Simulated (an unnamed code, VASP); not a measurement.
# Cross-check of MoS2 between VASP and the unnamed code, part 3 of 3

Aim: how closely do two programs agree when they are given the same cell, functional and k mesh? The cell is taken from a series of runs on this material, whose earlier steps may have relaxed, scaled, displaced or heated it; both programs get it as it stands.

VASP 6.6.1 and the unnamed code.

So far: The starting structure; the unnamed code: zone-centre phonons, PBEsol, pair 1; VASP: zone-centre phonons, PBEsol, pair 1; Differences.

### Step 5. VASP: zone-centre phonons, PBEsol, pair 2

Level of this step: PBEsol, no spin polarisation; plane waves and PAW (Mo_sv, S) (VASP).

Second derivatives magnify differences that forces hide, and they need a tight electronic threshold.

Input file INCAR:

```
SYSTEM = MoS2
PREC = Accurate
ENCUT = 500
EDIFF = 1E-08
NELM = 120
ISMEAR = 1
SIGMA = 0.2
LREAL = .FALSE.
ALGO = Normal
GGA = PS
NBANDS = 19
LASPH = .TRUE.
LORBIT = 11
LWAVE = .FALSE.
LCHARG = .FALSE.
ISIF = 2
LDIPOL = .TRUE.
IDIPOL = 3
DIPOL = 0.5 0.5 0.339
LVHAR = .TRUE.
IBRION = 8
GGA_COMPAT = .FALSE.
NELMDL = -8
KPAR = 2
```

Input file POSCAR:

```
MoS2
1.0
    3.0809191971      0.0000000000      0.0000000000
   -1.5404595985      2.6951053451      0.0000000000
    0.0000000000      0.0000000000     29.5040000000
Mo S
1 2
Direct
    0.0000000000      0.0000000000      0.3389370933
    0.3321699273      0.6643398546      0.3936663102
    0.6678300727      0.3356601454      0.2842078764
```

Input file KPOINTS:

```
Automatic mesh
0
Gamma
15 15 1
0 0 0
```

Potentials, in the order of the species: Mo_sv and S (PBE family, release 64).

Command:

```bash
> mpirun -np 2 vasp_std
```

Numbers of over 12 decimals in the logs are rounded to 6 here.

The program printed:

```text
[banner, memory and clock lines left out]
running    2 mpi-ranks, on    1 nodes
[...]
[... a notice as in an earlier step ...]

 LDA part: xc-table for (Slater+PW92), standard interpolation
 POSCAR, INCAR and KPOINTS ok, starting setup
[...]
entering main loop
       N       E                     dE             d eps       ncg     rms          rms(c)
DAV:   1     0.151443256548E+03    0.15144E+03   -0.12840E+04  3416   0.101E+03
DAV:   2    -0.111295718124E+02   -0.16257E+03   -0.15921E+03  3463   0.219E+02
DAV:   3    -0.238754755954E+02   -0.12746E+02   -0.12651E+02  3280   0.568E+01
DAV:   4    -0.240514327366E+02   -0.17596E+00   -0.17464E+00  3313   0.732E+00
[...]
DAV:  28    -0.225658423486E+02   -0.64036E-07    0.35916E-10  1996   0.602E-05    0.106E-05
DAV:  29    -0.225658423652E+02   -0.16637E-07    0.52780E-10  1720   0.318E-05    0.552E-06
DAV:  30    -0.225658423671E+02   -0.18176E-08    0.60958E-10  1633   0.134E-05
   1 F= -.22565842E+02 E0= -.22565823E+02  d E =-.586443E-04
[...]
RMM:  17    -0.904113998794E-01   -0.17591E-08    0.11598E-07  3489   0.280E-05    0.236E-07
RMM:  18    -0.904113990929E-01    0.78642E-09    0.11269E-07  3147   0.277E-05    0.111E-07
RMM:  19    -0.904113992076E-01   -0.11466E-09    0.12280E-07  2914   0.276E-05    0.787E-08
 first order change of Fermi-energy   0.13435E-01
 force on displaced ion       2 direction 2 :  -0.000  -6.212   0.084
 Linear response progress:
  Degree of freedom:   6/  6
       N       E                     dE             d eps       ncg     rms          rms(c)
RMM:   1    -0.224146342532E+00   -0.22415E+00   -0.32872E-01  6320   0.242E+00
RMM:   2    -0.157475078845E+00    0.66671E-01   -0.26577E-02  4139   0.864E-01    0.452E-01
RMM:   3    -0.153813633821E+00    0.36614E-02   -0.27225E-02  4355   0.549E-01    0.359E-01
RMM:   4    -0.150161319524E+00    0.36523E-02   -0.32210E-03  3734   0.236E-01    0.169E-01
[...]
RMM:  33    -0.150899550293E+00    0.19743E-09    0.16340E-06  2597   0.434E-05    0.115E-07
RMM:  34    -0.150899550330E+00   -0.37176E-10    0.16190E-06  2527   0.433E-05    0.527E-07
RMM:  35    -0.150899550559E+00   -0.22890E-09    0.17175E-06  2477   0.434E-05    0.970E-08
 first order change of Fermi-energy  -0.51191E+00
 force on displaced ion       2 direction 3 :   0.000   0.091  -6.251
 Linear response finished
```

OUTCAR, selected parts (step 5):

```text
  Total        0.5825624     -0.0564203     -0.0138097     -0.0000000      0.0001531      0.0000000
  in kB        3.8099221     -0.3689852     -0.0903149     -0.0000000      0.0010010      0.0000000
  external PRESSURE =       1.1168740 kB  Pullay stress =       0.0000000 kB

 POSITION                                       TOTAL-FORCE (eV/Angst)
 -----------------------------------------------------------------------------------
      0.00000      0.00000     10.00000         0.000000      0.000000      0.000000
      0.00000      1.79047     11.61473        -0.000000     -0.000029      0.003062
      1.54046      0.90464      8.38527         0.000000      0.000029     -0.003062
 -----------------------------------------------------------------------------------
    total drift:                                0.000000      0.000000     -0.000002

[... 1 part as in an earlier step ...]

[... 1 further part left out ...]
```

### Step 6. The unnamed code: zone-centre phonons, PBEsol, pair 2

The same cell, functional, mesh and smearing now go to the unnamed code, which takes its cutoff from its data sets.

The cell is taken from a series of runs on this material, whose earlier steps may have relaxed, scaled, displaced or heated it; both programs get it as it stands.

Input file input.yaml:

```yaml
crystal:
  lattice:
    - [3.0809191971, 0.0, 0.0]
    - [-1.5404595985, 2.6951053451, 0.0]
    - [0.0, 0.0, 29.504]
  atoms:
    - { symbol: Mo, position: [0.0, 0.0, 0.3389370933] }
    - { symbol: S, position: [0.3321699273, 0.6643398546, 0.3936663102] }
    - { symbol: S, position: [0.6678300727, 0.3356601454, 0.2842078764] }
  periodic: [true, true, false]
kpoints:
  mp_grid: { grid: [15, 15, 1] }
hamiltonian:
  xc: pbesol
  pseudopotentials: { kind: paw, paw: { folder: soft_1 }, xc_functional: pbe }
scf:
  occupations: { method: methfessel_paxton, width: 0.2 }
output:
  eigenvalues: true
phonons:
  method: dfpt
```

Command:

```bash
> dft run input.yaml --threads 4 --pin off --max-ram 16384MiB --backend cpu --events-out ev --progress --plain --runs-dir out
```

The program printed:

```text
[...]
Crystal: 3 atoms, lattice volume = 244.984 Å³
Basis set: ecut = 420 eV, 4779 PW (Γ), exchange–correlation on 48×48×400 points (8 copies of the dense FFT grid, shifted against one another)
Bands: 17, of which v1, the nominal top of the filled ones, is band 13 counted from 1 (12 counted from 0)
Symmetry: 4 space group operations
[...]
k-point 2: bands = [... 9 lower, -7.8232, -7.2400, -6.5395, -6.3697, -4.8541, -4.3840, -2.5289, -1.8544]
  k-point 63: bands = [... 9 lower, -9.2834, -9.0404, -8.0632, -5.4772, -4.9399, -3.1316, -2.8785, -0.9565]
[...]
ASR residual: 1.317e-4 → 0.000e0 eV/Å²; symmetrization residual: 1.470e-5 eV/Å²
[...]
ASR residual per site (eV/Å²): 1.32e-4 2.08e-5 2.39e-5
  Γ frequencies (cm⁻¹): 0.00 0.00 0.00 245.64 251.96 263.59 264.69 369.26 400.81
[...]
[key lines of the parts left out:]
SCF converged after 11 iterations
Free energy (F): -6669.317465 eV
Fermi energy:    -5.079886 eV
```

Run time: 68 s. Hardware: 4 threads of Arm Neoverse V2, shared host; peak memory 1.2 GiB.

### Step 7. Side by side

Compared:

```csv
quantity,unnamed code,VASP,difference
frequency 1 of the sorted lists (cm⁻¹),0.0,-252.4,+252.4
```

That frequency is where the two lists differ most. Here are all the zone-centre modes by rising frequency (cm⁻¹; imaginary ones negative). Three are rigid translations and should lie at zero:

```csv
program,modes
unnamed code,"0.0, 0.0, 0.0, 245.6, 252.0, 263.6, 264.7, 369.3, 400.8"
VASP,"-252.4, -0.3, -0.1, 245.6, 251.7, 263.2, 264.3, 368.9, 443.5"
```

Not compared: the zone-centre modes one by one (VASP has an acoustic mode far from zero). Where the cell holds vacuum, a pressure given here is an average over it and none of the material.

### Step 8. Results

```
difference in frequency 1 of the sorted lists (zone-centre phonons, PBEsol, pair 1) : 254 cm⁻¹
difference in frequency 1 of the sorted lists (zone-centre phonons, PBEsol, pair 2) : 252 cm⁻¹
```

What this shows: The difference in frequency 1 of the sorted lists is 254 cm⁻¹ (zone-centre phonons, PBEsol, pair 1). What causes the difference of the zone-centre phonons, PBEsol, pair 1 pair stays open here. What causes the difference of the zone-centre phonons, PBEsol, pair 2 pair stays open here. Such differences can come from data sets, numerical settings and the points named under the comparisons, not from the functional's error against experiment.

### A fault in the set-up: the dipole correction in a response run

Step 3, named below, is in an earlier part.

The input of VASP's phonon run in step 3 combines linear response (IBRION = 8) with the dipole correction (LDIPOL). VASP doesn't warn of that, but in this version the combination can spoil the modes that move atoms along the normal. The modes show it: a free slab can be moved in any direction at no cost, so three of them must be zero, yet only two lie within 10 cm⁻¹ of zero.

The rerun leaves the dipole correction out. Changes to INCAR:

```diff
-LDIPOL = .TRUE.
-IDIPOL = 3
-DIPOL = 0.5 0.5 0.339
-LVHAR = .TRUE.
-KPAR = 2
+KPAR = 8
```

KPAR shares the k points among the ranks. The runs side by side:

| run | LDIPOL |
| --- | --- |
| first run | on |
| rerun | off |
| finite displacements | on |

The modes in cm⁻¹, with imaginary ones negative and each column sorted, so that a row need not be the same vibration throughout:

| no. | first run | rerun | finite displacements |
| --- | --- | --- | --- |
| 1 | -254.5 | -0.2 | -0.1 |
| 2 | -0.2 | -0.1 | 0.0 |
| 3 | -0.1 | -0.1 | 0.0 |
| 4 | 246.7 | 246.7 | 246.6 |
| 5 | 260.9 | 260.9 | 260.9 |
| 6 | 263.9 | 263.9 | 263.8 |
| 7 | 266.3 | 266.3 | 266.2 |
| 8 | 375.4 | 375.0 | 375.1 |
| 9 | 444.5 | 401.2 | 401.0 |

Finite displacements (IBRION = 6) are an independent check, and do work with the dipole correction. Row by row, the rerun and that check differ by at most 0.2 cm⁻¹. The first run was on 2 MPI ranks of AMD EPYC 9R45 (Zen 5), shared host. The new runs used another build of VASP 6.6.1, on 8 MPI ranks of AMD EPYC (Zen 3) in a virtual machine, shared host.

Other runs of this study shared this setting, and were rerun too (modes are numbered from the lowest):

| run | quantity | first | rerun |
| --- | --- | --- | --- |
| PBEsol phonon run, first cell vector 3.081 Å (step 5) | mode 1 (cm⁻¹) | -252.4 | -0.3 |
|  | mode 9 (cm⁻¹) | 443.5 | 401.0 |

Row by row, the first run and the rerun differ most at no. 1 (-254.5 against -0.2 cm⁻¹) and no. 9 (444.5 against 401.2 cm⁻¹). The new values replace the first ones. The other numbers above are still those of the first settings.

[Lines on the potential files, build, host, timing and source positions are cut from VASP's logs without a mark.]

[Logs are printed without paths, hosts, clocks, repeated set-up lines and the standing remarks that a program may print on its own settings, such as how far it seeks lower states.]

[Hosts, paths, dates, database ids (printed as entryN), source tags and the programs' standing remarks are cut or masked in the printed files.]

[VASP runs that did not converge can be left out without a line of their own.]
